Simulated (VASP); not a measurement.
The system is In2SiS.

```
CELL_PARAMETERS angstrom
3.35476 0.00000 0.00000
0.00000 3.35476 0.00000
0.00000 0.00000 7.69518
ATOMIC_POSITIONS crystal
In 0.00000 0.00000 0.76149
In 0.00000 0.00000 0.23851
Si 0.50000 0.50000 0.50000
S 0.50000 0.50000 0.00000
```

The cell was generated, and may not be a known phase.

* Program: VASP 6.6.1
* Task: relaxation of cell and atoms
* Functional: PBE
* Potentials or basis: VASP PAW PBE potentials, release 64 (In_d, Si, S)
* Cutoff: 500 eV
* k mesh: 4 × 4 × 2
* Occupations: gaussian, width 0.15 eV
* Spin: no spin polarisation

At the start: pressure -0.6 GPa; volume 21.65 Å³/atom.

**Question.** How do energy, volume and symmetry change on relaxing?

**Answer.** Over 16 steps the energy falls by 96.3 meV/atom and the volume is 21.08 Å³/atom (-2.6 %); space group P4/mmm (No. 123, to 0.1 Å) before and after.

The path:
```tsv
step	energy change (eV)	largest force (eV/Å)	pressure (GPa)	volume (Å³)
1	0.0000	0.0680	-0.58	86.60
2	-0.0064	0.0216	0.11	85.62
3	-0.0081	0.1128	0.70	84.84
4	-0.0127	0.1740	0.74	84.76
5	-0.0376	0.2726	0.76	84.52
6	-0.1588	0.3049	0.42	83.93
7	-0.3545	0.3454	1.49	82.39
8	-0.3518	0.3640	2.26	81.76
9	-0.3593	0.3478	1.86	82.08
10	-0.3671	0.3011	1.41	82.75
11	-0.3672	0.2923	1.32	82.88
12	-0.3751	0.2398	0.82	83.48
13	-0.3824	0.1198	-0.41	85.03
14	-0.3825	0.1293	-0.31	84.90
15	-0.3835	0.1037	-0.23	84.75
16	-0.3851	0.0312	0.01	84.32
```

Final structure:
```
CELL_PARAMETERS angstrom
3.56733 0.00000 0.00000
0.00000 3.56733 0.00000
0.00000 0.00000 6.62614
ATOMIC_POSITIONS crystal
In 0.00000 0.00000 0.75636
In 0.00000 0.00000 0.24364
Si 0.50000 0.50000 0.50000
S 0.50000 0.50000 0.00000
```

Caveat: the k points lie up to 0.47 Å⁻¹ apart in the final cell; the highest band isn't always empty, so the run may have too few bands.

Timing: the PBE cell relaxation behind this (4 atoms in its input) took 5.7 min of wall time on one MPI rank of Intel Xeon (Emerald Rapids). Command: `mpirun -np 1 vasp_std > vasp.out`. The host was shared, so the time is rough.

A second look at the settings:

There is a warning in the output of the VASP run above:

```
Your highest band is occupied at some k-points! Unless you are
performing a calculation for an insulator or semiconductor, without
unoccupied bands, you have included TOO FEW BANDS!! Please increase
the parameter NBANDS in file INCAR to ensure that the highest band
is unoccupied at all k-points. It is always recommended to include
a few unoccupied bands to accelerate the convergence of
molecular-dynamics runs (even for insulators or semiconductors),
since the presence of unoccupied bands improves wavefunction
prediction and helps to suppress 'band-crossings'.
```

With 22 bands the highest one wasn't always empty. A run without an empty band can't tell whether further states should be occupied, and if they should, its results are off.

So the calculation was run again with this line in the INCAR, all else as before:

```
NBANDS = 31
```

The warning no longer appears.

|  | first run | second run |
| --- | --- | --- |
| relaxed volume per atom (Å³) | 21.08 | 21.06 |
| relaxed length of the first cell vector (Å) | 3.567 | 3.565 |
| relaxed length of the third cell vector (Å) | 6.626 | 6.626 |

Here the values hardly move, which could only be known by checking.

Both runs used VASP 6.6.1, the later one in a build with local bug fixes. The second took 142 s on one core of an Intel Xeon 6975P-C, on a shared host.
